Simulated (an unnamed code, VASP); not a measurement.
**Cs3Hf: VASP beside the unnamed code**

```xyz
4
Lattice="6.1790 0.0000 0.0000 0.0000 6.1790 0.0000 0.0000 0.0000 6.1790" Properties=species:S:1:pos:R:3 pbc="T T T"
Cs    0.0000    3.0895    3.0895
Cs    3.0895    0.0000    3.0895
Cs    3.0895    3.0895    0.0000
Hf    0.0000    0.0000    0.0000
```

Alike in both runs: task relaxation of cell and atoms; functional PBE; k mesh 8 × 8 × 8; occupations gaussian, width 0.1 eV; no spin polarisation.

|  | VASP | unnamed code |
| --- | --- | --- |
| version | VASP 6.6.1 | unnamed code |
| potentials or method | VASP PAW PBE potentials, release 64 (Cs_sv, Hf_pv) | scalar-relativistic, plane waves, PAW |
| plane-wave cutoff (eV) | 600 | 420 |
| valence electrons in the cell | 37 | 53 |

The unnamed code gave:

| Quantity | Value |
| --- | --- |
| gap on the k mesh at the Fermi level, each at its own relaxed structure (eV) | none |
| relaxed volume (Å³/atom) | 63.88 |
| relaxed length of the cell vector where the two differ most in proportion (Å) | 6.346 |

Which values does VASP return?

gap on the k mesh at the Fermi level, each at its own relaxed structure (eV): none; relaxed volume (Å³/atom): 64.11; relaxed length of the cell vector where the two differ most in proportion (Å): 6.353.

A gap of «none» marks a metal or a gap that the smearing closes. VASP's potentials hold 37 valence electrons a cell and the unnamed code's 53, so a difference there can come from the potentials and not from the codes.

Spin-orbit coupling is off throughout. Noted on VASP's run: too few bands were computed for a metal, which may touch its energy and stress.

Run times:

|  | VASP | unnamed code |
| --- | --- | --- |
| wall time | not given | 88 s |
| run on | 1 core | 1 thread |
| processor | Intel Xeon 6975P-C (Granite Rapids) | Arm Neoverse V1 |
| launch command | `mpirun -np 1 vasp_std > vasp.out` | `dft run input.yaml --threads 1 --pin off --max-ram 2560MiB --backend cpu --events-out ev --progress --plain --runs-dir out` |

Each run was timed once on a shared host, so it is rough. The unnamed code's time covers its whole relaxation, of 4 steps. The unnamed code was a development build.

A second look at the settings:

There is a warning in the output of the VASP run above:

```
Your highest band is occupied at some k-points! Unless you are
performing a calculation for an insulator or semiconductor, without
unoccupied bands, you have included TOO FEW BANDS!! Please increase
the parameter NBANDS in file INCAR to ensure that the highest band
is unoccupied at all k-points. It is always recommended to include
a few unoccupied bands to accelerate the convergence of
molecular-dynamics runs (even for insulators or semiconductors),
since the presence of unoccupied bands improves wavefunction
prediction and helps to suppress 'band-crossings'.
```

With 22 bands the highest one wasn't always empty. A run without an empty band can't tell whether further states should be occupied, and if they should, its results are off.

So the calculation was run again with this line in the INCAR, and nothing else changed:

```
NBANDS = 31
```

The warning no longer appears.

|  | first run | second run |
| --- | --- | --- |
| relaxed volume per atom (Å³) | 64.11 | 64.17 |
| relaxed length of the first cell vector (Å) | 6.353 | 6.355 |

Here the values hardly move, which could only be known by checking.

Both runs used VASP 6.6.1, the later one in a build with local bug fixes.
